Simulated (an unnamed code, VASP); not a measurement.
# ZrSeS: VASP beside the unnamed code, part 2 of 2

Wanted: the spread between two codes on one cell, functional and k mesh. The structure shown is the start of the unnamed-code relaxation below; VASP solves that cell, so the two are compared at the walk's first step.

VASP 6.6.1 and the unnamed code.

So far. Step 3 (VASP: single point, PBEsol, start cell, pair 1): The run ends at a pressure of -0.91 GPa, with forces up to 1.1 eV/Å.

**6. VASP: single point, PBEsol, start cell, pair 2**

Level of this step: PBEsol; plane waves and PAW (Zr_sv, S, Se) (VASP).

The same cell, functional, mesh and smearing now go to VASP, with its own data sets.

Contents of INCAR:

```
SYSTEM = ZrSeS
PREC = Accurate
ENCUT = 400
EDIFF = 1E-06
NELM = 120
ISMEAR = 0
SIGMA = 0.02
LREAL = .FALSE.
ALGO = Normal
GGA = PS
NBANDS = 18
LASPH = .TRUE.
LORBIT = 11
LWAVE = .FALSE.
LCHARG = .FALSE.
ISIF = 2
LDIPOL = .TRUE.
IDIPOL = 3
DIPOL = 0.5 0.5 0.332
LVHAR = .TRUE.
GGA_COMPAT = .FALSE.
EFERMI = MIDGAP
NELMDL = -8
KPAR = 2
```

Contents of POSCAR:

```
ZrSeS
1.0
    3.6863690000      0.0000000000      0.0000000000
   -1.8431850000      3.1924890000      0.0000000000
    0.0000000000      0.0000000000     30.0000000000
Zr S Se
1 1 1
Direct
    0.0000000000      0.0000000000      0.3349255333
    0.3333334238      0.6666666667      0.3812351333
    0.6666668475      0.3333333333      0.2805060000
```

Contents of KPOINTS:

```
Automatic mesh
0
Gamma
12 12 1
0 0 0
```

The projector-augmented-wave data sets are Zr_sv, S and Se (PBE family, release 64).

Command:

```sh
$ mpirun -np 2 vasp_std
```

Some long numbers in the logs are rounded to 6 decimals here.

The program printed:

```text
[banner, memory and clock lines left out]
running    2 mpi-ranks, on    1 nodes
[...]
[... a notice as in an earlier step ...]

 LDA part: xc-table for (Slater+PW92), standard interpolation
 POSCAR, INCAR and KPOINTS ok, starting setup
[...]
entering main loop
       N       E                     dE             d eps       ncg     rms          rms(c)
DAV:   1     0.137011864168E+03    0.13701E+03   -0.92707E+03   932   0.794E+02
DAV:   2    -0.522478821005E+01   -0.14224E+03   -0.13849E+03   946   0.192E+02
DAV:   3    -0.228915090689E+02   -0.17667E+02   -0.17630E+02  1268   0.604E+01
DAV:   4    -0.234072695935E+02   -0.51576E+00   -0.51486E+00  1008   0.907E+00
[...]
DAV:  25    -0.216400851169E+02   -0.51349E-05   -0.17989E-07   660   0.100E-03    0.212E-04
DAV:  26    -0.216400865691E+02   -0.14522E-05   -0.28187E-08   662   0.446E-04    0.130E-04
DAV:  27    -0.216400873739E+02   -0.80477E-06   -0.97118E-09   588   0.289E-04
   1 F= -.21640087E+02 E0= -.21640087E+02  d E =-.642318E-93
```

Hardware: 2 MPI ranks of AMD EPYC 7R43 (Zen 3), shared host.

From OUTCAR (step 6):

```text
  Total        0.0038968      0.0038968      0.0362884     -0.0000000      0.0000000      0.0000000
  in kB        0.0176837      0.0176837      0.1646755     -0.0000000      0.0000000      0.0000000
  external PRESSURE =       0.0666809 kB  Pullay stress =       0.0000000 kB

 POSITION                                       TOTAL-FORCE (eV/Angst)
 -----------------------------------------------------------------------------------
      0.00000      0.00000     10.04777         0.000000      0.000000      0.008608
      0.00000      2.12833     11.43705         0.000000     -0.000000      0.022187
      1.84319      1.06416      8.41518        -0.000000      0.000000     -0.030796
 -----------------------------------------------------------------------------------
    total drift:                               -0.000410      0.000000     -0.000137

  FREE ENERGIE OF THE ION-ELECTRON SYSTEM (eV)
  ---------------------------------------------------
  free  energy   TOTEN  =       -21.6400873739 eV

  energy  without entropy=      -21.6400873739  energy(sigma->0) =      -21.64008737

[... 3 further parts left out ...]
[key lines of the parts left out:]
E-fermi :  -3.3914
```

The run ends at a pressure of 0.01 GPa, with forces up to 0.031 eV/Å.

**7. Comparison**

What differs besides the data sets and the points named for the pairs above, as far as they apply: the data sets hold 34 valence electrons in the unnamed code (on its PAW soft_1 files) and 24 in VASP; the cutoff is 420 eV in the unnamed code and 400 eV in VASP. Total energies have different zeros and are not compared.

At this near-relaxed geometry the largest component of a force difference is 27 meV/Å. With vacuum in the cell, a pressure given here is an average over mostly empty space and none of the material.

**8. The unnamed code: relaxation, PBEsol**

The two programs are compared at the cell with which this relaxation starts, whose forces are those of its first step.

The structure compared here is the start of the unnamed-code relaxation; VASP solves that cell, so the two are compared at the walk's first step.

Contents of input.yaml:

```yaml
crystal:
  lattice:
    - [3.6951295221, 0.0, 0.0]
    - [-1.847564761, 3.2000760364, 0.0]
    - [0.0, 0.0, 30.0]
  atoms:
    - { symbol: Zr, position: [0.0, 0.0, 0.3348986499] }
    - { symbol: S, position: [0.3333333333, 0.6666666667, 0.3809929149] }
    - { symbol: Se, position: [0.6666666667, 0.3333333333, 0.2807751019] }
  periodic: [true, true, false]
kpoints:
  mp_grid: { grid: [9, 9, 1] }
hamiltonian:
  xc: pbesol
  pseudopotentials: { kind: paw, paw: { folder: soft_1 }, xc_functional: pbe }
scf:
  occupations: { method: gaussian, width: 0.02 }
output:
  forces: true
  stress: true
  eigenvalues: true
  write_density: true
  write_potential: true
  elf: true
  volumetric_format: npy
relax:
  adjacent_minimum: "off"
  f_tol: 0.005
  max_steps: 80
  cell: { stress_2d_tol: 0.02 }
```

Command:

```sh
$ dft run input.yaml --threads 4 --pin off --max-ram 16384MiB --backend cpu --events-out ev --progress --plain --runs-dir out
```

The program printed:

```text
[...]
Crystal: 3 atoms, lattice volume = 354.741 Å³
Basis set: ecut = 420 eV, 6977 PW (Γ), exchange–correlation on 50×50×432 points (8 copies of the dense FFT grid, shifted against one another)
Bands: 21, of which v1, the nominal top of the filled ones, is band 17 counted from 1 (16 counted from 0)
Symmetry: 6 space group operations
[...]
k-points: 12 of 81 (time reversal used)
[...]
--- Relaxed structure (5 steps of the walk, 4 accepted, 1 SCFs on fresh bases) ---
[...]
cell:  # Å, volume = 353.0608 Å³
    - [3.686369, -2.879903335294785e-11, 0]
    - [-1.843185, 3.192489, 0]
    - [0, 0, 30.0]
  atoms:
    - { symbol: Zr, position: [0, 0, 0.334926] }
    - { symbol: S, position: [0.333333, 0.666667, 0.381235] }
    - { symbol: Se, position: [0.666667, 0.333333, 0.280506] }
[key lines of the parts left out:]
SCF converged after 8 iterations
Free energy (F): -10442.100667 eV
Fermi energy:    -5.487883 eV
P = ½ c Tr σ = 0.0001 N/m
```

Wall time 21 s (4 threads of Arm Neoverse V1, shared host); peak memory 0.66 GiB.

**9. VASP: single point, PBEsol, start cell, pair 3**

The same cell, functional, mesh and smearing now go to VASP, with its own data sets.

INCAR is that of step 6.

Contents of POSCAR:

```
ZrSeS
1.0
    3.6951300000      0.0000000000      0.0000000000
   -1.8475650000      3.2000760000      0.0000000000
    0.0000000000      0.0000000000     30.0000000000
Zr S Se
1 1 1
Direct
    0.0000000000      0.0000000000      0.3348986333
    0.3333333333      0.6666666667      0.3809929000
    0.6666666667      0.3333333333      0.2807751000
```

Contents of KPOINTS:

```
Automatic mesh
0
Gamma
9 9 1
0 0 0
```

Command:

```sh
$ mpirun -np 2 vasp_std
```

The program printed:

```text
[... set-up lines as in an earlier step ...]
 entering main loop
       N       E                     dE             d eps       ncg     rms          rms(c)
DAV:   1     0.136740354718E+03    0.13674E+03   -0.90730E+03   584   0.780E+02
DAV:   2    -0.629436229600E+01   -0.14303E+03   -0.14070E+03   622   0.193E+02
DAV:   3    -0.230928314892E+02   -0.16798E+02   -0.16772E+02   798   0.597E+01
DAV:   4    -0.234166697005E+02   -0.32384E+00   -0.32330E+00   608   0.866E+00
[...]
DAV:  24    -0.216377932261E+02   -0.37297E-05   -0.65596E-08   422   0.797E-04    0.265E-04
DAV:  25    -0.216377973272E+02   -0.41010E-05   -0.14520E-07   418   0.918E-04    0.257E-04
DAV:  26    -0.216377982251E+02   -0.89797E-06   -0.11763E-08   400   0.329E-04
   1 F= -.21637798E+02 E0= -.21637798E+02  d E =-.442684-113
```

OUTCAR, selected parts (step 9):

```text
  Total       -0.0692239     -0.0692238      0.1468302      0.0000000      0.0000000      0.0000000
  in kB       -0.3126476     -0.3126476      0.6631545      0.0000000      0.0000000      0.0000000
  external PRESSURE =       0.0126198 kB  Pullay stress =       0.0000000 kB

 POSITION                                       TOTAL-FORCE (eV/Angst)
 -----------------------------------------------------------------------------------
      0.00000      0.00000     10.04696        -0.000000     -0.000000      0.030273
     -0.00000      2.13338     11.42979         0.000000     -0.000000      0.047253
      1.84757      1.06669      8.42325         0.000000      0.000000     -0.077526
 -----------------------------------------------------------------------------------
    total drift:                               -0.000000      0.000001     -0.000048

  FREE ENERGIE OF THE ION-ELECTRON SYSTEM (eV)
  ---------------------------------------------------
  free  energy   TOTEN  =       -21.6377982251 eV

  energy  without entropy=      -21.6377982251  energy(sigma->0) =      -21.63779823

[... 3 further parts left out ...]
[key lines of the parts left out:]
E-fermi :  -3.3946
```

The run ends at a pressure of 0.00 GPa, with forces up to 0.078 eV/Å.

**10. Comparison**

What differs besides the data sets and the points named for the pairs above, as far as they apply: the data sets hold 34 valence electrons in the unnamed code (on its PAW soft_1 files) and 24 in VASP. Total energies have different zeros and are not compared.

Forces (eV/Å; atoms numbered as in POSCAR):

| atom | unnamed code x, y, z | VASP x, y, z |
| --- | --- | --- |
| Zr1 | 0.000, 0.000, 0.024 | 0.000, 0.000, 0.030 |
| S2 | 0.000, 0.000, 0.027 | 0.000, 0.000, 0.047 |
| Se3 | 0.000, 0.000, -0.051 | 0.000, 0.000, -0.078 |

The forces differ by 11 meV/Å r.m.s., which is 35.8 % of the r.m.s. force of 0.032 eV/Å (both taken over all components). With vacuum in the cell, a pressure given here is an average over mostly empty space and none of the material.

**11. Outcome**

| Quantity | Value |
| --- | --- |
| r.m.s. force difference (single point, PBEsol, start cell, pair 1) | 2.1 % of the r.m.s. force |
| r.m.s. force difference (single point, PBEsol, start cell, pair 2) | 11 meV/Å |
| r.m.s. force difference (single point, PBEsol, start cell, pair 3) | 11 meV/Å |

In words: The r.m.s. force difference is 11 meV/Å (single point, PBEsol, start cell, pair 2), at about the 12 meV/Å picked in this series as the mark of a large difference. The data sets hold unlike numbers of valence electrons (34 in the unnamed code and 24 in VASP), so part of the differences comes from the potentials. 5 further runs of this series are not shown here. Such differences can come from data sets, numerical settings and the points named under the comparisons, not from the functional's error against experiment.

[Lines on the potential files, build, host, timing and source positions are cut from VASP's logs without a mark.]

[Logs are printed without paths, hosts, clocks, repeated set-up lines and the standing remarks that a program may print on its own settings, such as how far it seeks lower states.]

[Hosts, paths, dates, database ids (printed as entryN), source tags and the programs' standing remarks are cut or masked in the printed files.]
